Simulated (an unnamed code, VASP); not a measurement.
# AsOF3: VASP beside the unnamed code, part 2 of 2

One calculation is typed for both programs; each brings its own data sets. How far apart do they land? Of the first pair: The structure shown is the start of the unnamed-code relaxation below; VASP solves that cell, so the two are compared at the walk's first step.

VASP 6.6.1 and the unnamed code.

So far: Starting point; the unnamed code: relaxation, PBE; VASP: single point, PBE, start cell, pair 1.

## (3) VASP: single point, PBE, start cell, pair 1 (continued)

Level of this step: PBE; plane waves and PAW (As, F, O) (VASP).

Numbers of over 12 decimals in the logs are rounded to 6 here.

Parts of OUTCAR (step 3):

```text
ion  position               nearest neighbor table
   1  0.000  0.000  0.319-   4 1.80   2 1.80   5 1.81   5 1.81   3 1.97   3 1.97
   2  0.000  0.000  0.377-   1 1.80
   3  0.500  0.000  0.319-   1 1.97   1 1.97
   4  0.000  0.000  0.261-   1 1.80
   5  0.500  0.500  0.319-   1 1.81   1 1.81

  LATTYP: Found a simple orthorhombic cell.
 ALAT       =     3.6242190000
 B/A-ratio  =     1.0870096426
 C/A-ratio  =     8.5534958014

 Subroutine GETGRP returns: Found  8 space group operations
 (whereof  4 operations were pure point group operations)

The static configuration has the point symmetry C_2v.
 The point group associated with its full space group is D_2h.

 Found     36 irreducible k-points:

   k-points           NKPTS =     36   k-points in BZ     NKDIM =     36   number of bands    NBANDS=     22

   dimension x,y,z NGX =    30 NGY =   40 NGZ =  240
   dimension x,y,z NGXF=    60 NGYF=   80 NGZF=  480

   ENCUT  =  520.0 eV  38.22 Ry    6.18 a.u.   7.32  9.95 57.64*2*pi/ulx,y,z

   NELECT =      32.0000    total number of electrons

 k-points in reciprocal lattice and weights: Automatic mesh
   0.00000000  0.00000000  0.00000000       0.010
   0.10000000  0.00000000  0.00000000       0.040
   0.20000000  0.00000000  0.00000000       0.040
   0.30000000  0.00000000  0.00000000       0.040
   0.40000000  0.00000000  0.00000000       0.040
   0.50000000  0.00000000  0.00000000       0.010
   0.00000000  0.10000000  0.00000000       0.020
   0.10000000  0.10000000  0.00000000       0.020
   0.20000000  0.10000000  0.00000000       0.040
[...]
0.00000000  0.50000000  0.00000000       0.010
   0.50000000  0.50000000  0.00000000       0.010

 dipolmoment           0.000000      0.000000      0.000001 electrons x Angstroem

 average (electrostatic) potential at core
       1 -64.2488       2 -85.8781       3 -86.9446       4 -85.8781       5 -81.5589

 E-fermi :  -7.5598

 k-point     1 :       0.0000    0.0000    0.0000
  band No.  band energies     occupation
    ...
     12      -9.9727      2.00000
     13      -9.9274      2.00000
     14      -9.5559      2.00000
     15      -8.4370      2.00000
     16      -8.4361      2.00000
     17      -7.4728      0.29880
     18       0.2826      0.00000
     19       0.4311      0.00000
     20       1.2079      0.00000
     21       1.4629      0.00000
    ...

 k-point     2 :       0.1000    0.0000    0.0000
  band No.  band energies     occupation
    ...
     12     -10.0451      2.00000
     13      -9.9757      2.00000
     14      -9.6098      2.00000
     15      -8.5486      2.00000
     16      -8.3442      2.00000
     17      -7.1354      0.00041
     18       0.5202      0.00000
     19       0.5797      0.00000
     20       1.2521      0.00000
     21       1.4241      0.00000
    ...

 k-point     3 :       0.2000    0.0000    0.0000
  band No.  band energies     occupation
    ...
     12     -10.0941      2.00000
     13      -9.8912      2.00000
     14      -9.7284      2.00000
     15      -8.6420      2.00000
     16      -8.1494      1.99998
     17      -6.2906      0.00000
     18       0.0833      0.00000
     19       0.9037      0.00000
     20       1.2199      0.00000
     21       2.0581      0.00000
    ...

  Total       -1.2274046     -5.5448799     -5.5027682      0.0000000      0.0000000      0.0000000
  in kB       -4.4430170    -20.0716179    -19.9191801      0.0000000      0.0000000      0.0000000
  external PRESSURE =     -14.8112717 kB  Pullay stress =       0.0000000 kB

  energy-cutoff  :      520.00
  volume of cell :      442.61
      direct lattice vectors                 reciprocal lattice vectors
     3.939561000  0.000000000  0.000000000     0.253835389 -0.275921516  0.000000000
     3.939561000  3.624219000  0.000000000     0.000000000  0.275921516  0.000000000
     0.000000000  0.000000000 30.999742000     0.000000000  0.000000000  0.032258333

 POSITION                                       TOTAL-FORCE (eV/Angst)
 -----------------------------------------------------------------------------------
      0.00000      0.00000      9.89043        -0.000000      0.000000      0.000000
      0.00000      0.00000     11.69037        -0.000000      0.000000     -1.483993
      1.96978      0.00000      9.89043         0.000000      0.000000      0.000000
      0.00000      0.00000      8.09050        -0.000000      0.000000      1.483993
      3.93956      1.81211      9.89043        -0.000000      0.000000      0.000000
 -----------------------------------------------------------------------------------
    total drift:                               -0.000836      0.000504      0.000471

  FREE ENERGIE OF THE ION-ELECTRON SYSTEM (eV)
  ---------------------------------------------------
  free  energy   TOTEN  =       -22.7561813511 eV

  energy  without entropy=      -22.7545607675  energy(sigma->0) =      -22.75537106

 vacuum level on the upper side and lower side of the slab         1.220         1.220

 total charge
# of ion       s       p       d       tot
------------------------------------------
    1        1.036   1.104   0.325   2.466
    2        1.755   4.268   0.000   6.023
    3        1.744   4.339   0.000   6.083
    4        1.755   4.268   0.000   6.023
    5        1.546   3.511   0.000   5.056
--------------------------------------------------
tot          7.836  17.489   0.325  25.651

[... 3 further parts left out ...]
```

The gap is read on the k-mesh alone, so it is an upper bound where the band edges lie off the mesh.

## (4) Comparison

Known differences besides the potentials themselves: the unnamed code cuts the interaction across the vacuum, VASP repeats the sheet with a dipole correction (LDIPOL); the data sets hold 42 valence electrons in the unnamed code (on its default PAW (the set named soft_2) files) and 32 in VASP; the cutoff is 420 eV in the unnamed code and 520 eV in VASP. Total energies have different zeros and are not compared.

Forces (eV/Å; atoms numbered as in POSCAR):

```csv
atom,"unnamed code x, y, z","VASP x, y, z"
As1,"0.000, 0.000, 0.000","0.000, 0.000, 0.000"
F2,"0.000, 0.000, -1.680","0.000, 0.000, -1.484"
F3,"0.000, 0.000, 0.000","0.000, 0.000, 0.000"
F4,"0.000, 0.000, 1.680","0.000, 0.000, 1.484"
O5,"0.000, 0.000, 0.000","0.000, 0.000, 0.000"
```

The forces differ by 71 meV/Å r.m.s., which is 13.2 % of the r.m.s. force of 0.542 eV/Å (both taken over all components). Where the cell holds vacuum, a pressure given here is an average over it and none of the material.

## (5) the unnamed code: relaxation, PBE

This run makes the geometry at which the two programs are then compared.

The structure compared here is the end of the unnamed-code relaxation.

This is the run of step 2 again, met here at its other cell.

## (6) VASP: single point, PBE, relaxed cell, pair 2

The same cell, functional, mesh and smearing now go to VASP, with its own data sets.

File INCAR:

```
SYSTEM = AsOF3
PREC = Accurate
ENCUT = 520
EDIFF = 1E-06
NELM = 120
ISMEAR = -1
SIGMA = 0.05
LREAL = .FALSE.
ALGO = Normal
GGA = PE
NBANDS = 22
LORBIT = 11
LWAVE = .FALSE.
LCHARG = .FALSE.
ISIF = 2
LDIPOL = .TRUE.
IDIPOL = 3
DIPOL = 0.5 0.5 0.319
LVHAR = .TRUE.
LASPH = .TRUE.
GGA_COMPAT = .FALSE.
EFERMI = MIDGAP
NELMDL = -8
KPAR = 2
```

File POSCAR:

```
AsOF3
1.0
    3.9008276389      0.0000000000      0.0000000000
    3.9008276389      3.4868535161      0.0000000000
    0.0000000000      0.0000000000     30.9997421582
As F O
1 3 1
Direct
    0.0000000000      0.0000000000      0.3190489440
    0.0000000000      0.0000000000      0.3746954927
    0.5000000000      0.0000000000      0.3190489440
    0.0000000000      0.0000000000      0.2634023953
    0.5000000000      0.5000000000      0.3190489440
```

File KPOINTS:

```
Automatic mesh
0
Gamma
10 10 1
0 0 0
```

The projector-augmented-wave data sets are As, F and O (PBE family, release 64).

Command:

```console
> mpirun -np 2 vasp_std
```

Log:

```text
[... set-up lines as in an earlier step ...]
 entering main loop
       N       E                     dE             d eps       ncg     rms          rms(c)
DAV:   1     0.328974933138E+03    0.32897E+03   -0.12131E+04  1936   0.105E+03
DAV:   2     0.275647965832E+02   -0.30141E+03   -0.28728E+03  2542   0.246E+02
DAV:   3    -0.259585336726E+02   -0.53523E+02   -0.53052E+02  1902   0.127E+02
DAV:   4    -0.270457629137E+02   -0.10872E+01   -0.10815E+01  1806   0.206E+01
[...]
DAV:  23    -0.229597073200E+02   -0.17727E-05   -0.53569E-08  1254   0.140E-03    0.151E-04
DAV:  24    -0.229597085581E+02   -0.12381E-05   -0.27370E-08  1098   0.770E-04    0.145E-04
DAV:  25    -0.229597088258E+02   -0.26775E-06   -0.96997E-09  1254   0.525E-04
   1 F= -.22959709E+02 E0= -.22959709E+02  d E =-.230403E-06
```

From OUTCAR (step 6):

```text
  Total       -0.0772353      0.4873430      0.9594044      0.0000000      0.0000000      0.0000000
  in kB       -0.2934795      1.8518116      3.6455559      0.0000000      0.0000000      0.0000000
  external PRESSURE =       1.7346293 kB  Pullay stress =       0.0000000 kB

 POSITION                                       TOTAL-FORCE (eV/Angst)
 -----------------------------------------------------------------------------------
      0.00000      0.00000      9.89043         0.000000      0.000000     -0.000000
      0.00000      0.00000     11.61546         0.000000      0.000000      0.326022
      1.95041      0.00000      9.89043         0.000000      0.000000     -0.000000
      0.00000      0.00000      8.16541         0.000000      0.000000     -0.326022
      3.90083      1.74343      9.89043         0.000000      0.000000     -0.000000
 -----------------------------------------------------------------------------------
    total drift:                               -0.000000      0.000000      0.000292

  FREE ENERGIE OF THE ION-ELECTRON SYSTEM (eV)
  ---------------------------------------------------
  free  energy   TOTEN  =       -22.9597088258 eV

  energy  without entropy=      -22.9597085954  energy(sigma->0) =      -22.95970871

[... 1 part as in an earlier step ...]

[... 2 further parts left out ...]
[key lines of the parts left out:]
E-fermi :  -6.9600
```

## (7) Differences

What differs besides the data sets and the points named for the pairs above, as far as they apply: the data sets hold 42 valence electrons in the unnamed code (on its default PAW (the set named soft_2) files) and 32 in VASP. Total energies have different zeros and are not compared.

The two programs side by side:

```csv
quantity,unnamed code,VASP,difference
gap on the k mesh (eV),1.354,1.316,+0.038
```

Forces (eV/Å; atoms numbered as in POSCAR):

```csv
atom,"unnamed code x, y, z","VASP x, y, z"
As1,"0.000, 0.000, 0.000","0.000, 0.000, 0.000"
F2,"0.000, 0.000, 0.001","0.000, 0.000, 0.326"
F3,"0.000, 0.000, 0.000","0.000, 0.000, 0.000"
F4,"0.000, 0.000, -0.001","0.000, 0.000, -0.326"
O5,"0.000, 0.000, 0.000","0.000, 0.000, 0.000"
```

The forces differ by 119 meV/Å r.m.s., where the r.m.s. force is 0.000 eV/Å in the unnamed code and 0.119 eV/Å in VASP: the atoms lie near their places of rest in the unnamed code, so a percentage would say little (all taken over all components). A gap on the mesh is an upper bound, since the band edges may lie between its points. Where the cell holds vacuum, a pressure given here is an average over it and none of the material.

## (8) Summary of results

| Quantity | Value |
| --- | --- |
| r.m.s. force difference (single point, PBE, start cell, pair 1) | 13 % of the r.m.s. force |
| r.m.s. force difference (single point, PBE, relaxed cell, pair 2) | 119 meV/Å |

**Reading.** The r.m.s. force difference is 119 meV/Å (single point, PBE, relaxed cell, pair 2), beyond the 12 meV/Å picked in this series as the mark of a large difference. The data sets hold unlike numbers of valence electrons (42 in the unnamed code and 32 in VASP), so part of the differences may come from the potentials. What causes the difference of the single point, PBE, start cell, pair 1 pair stays open here. What causes the difference of the single point, PBE, relaxed cell, pair 2 pair stays open here. 1 further pair of this series is not shown here. How closely two codes agree says nothing of how well the functional describes the real material.

[Lines on the potential files, build, host, timing and source positions are cut from VASP's logs without a mark.]

[Logs are printed without paths, hosts, clocks, repeated set-up lines and the standing remarks that a program may print on its own settings, such as how far it seeks lower states.]

[Hosts, paths, dates, database ids (printed as entryN), source tags and the programs' standing remarks are cut or masked in the printed files.]

[VASP runs that did not converge can be left out without a line of their own.]
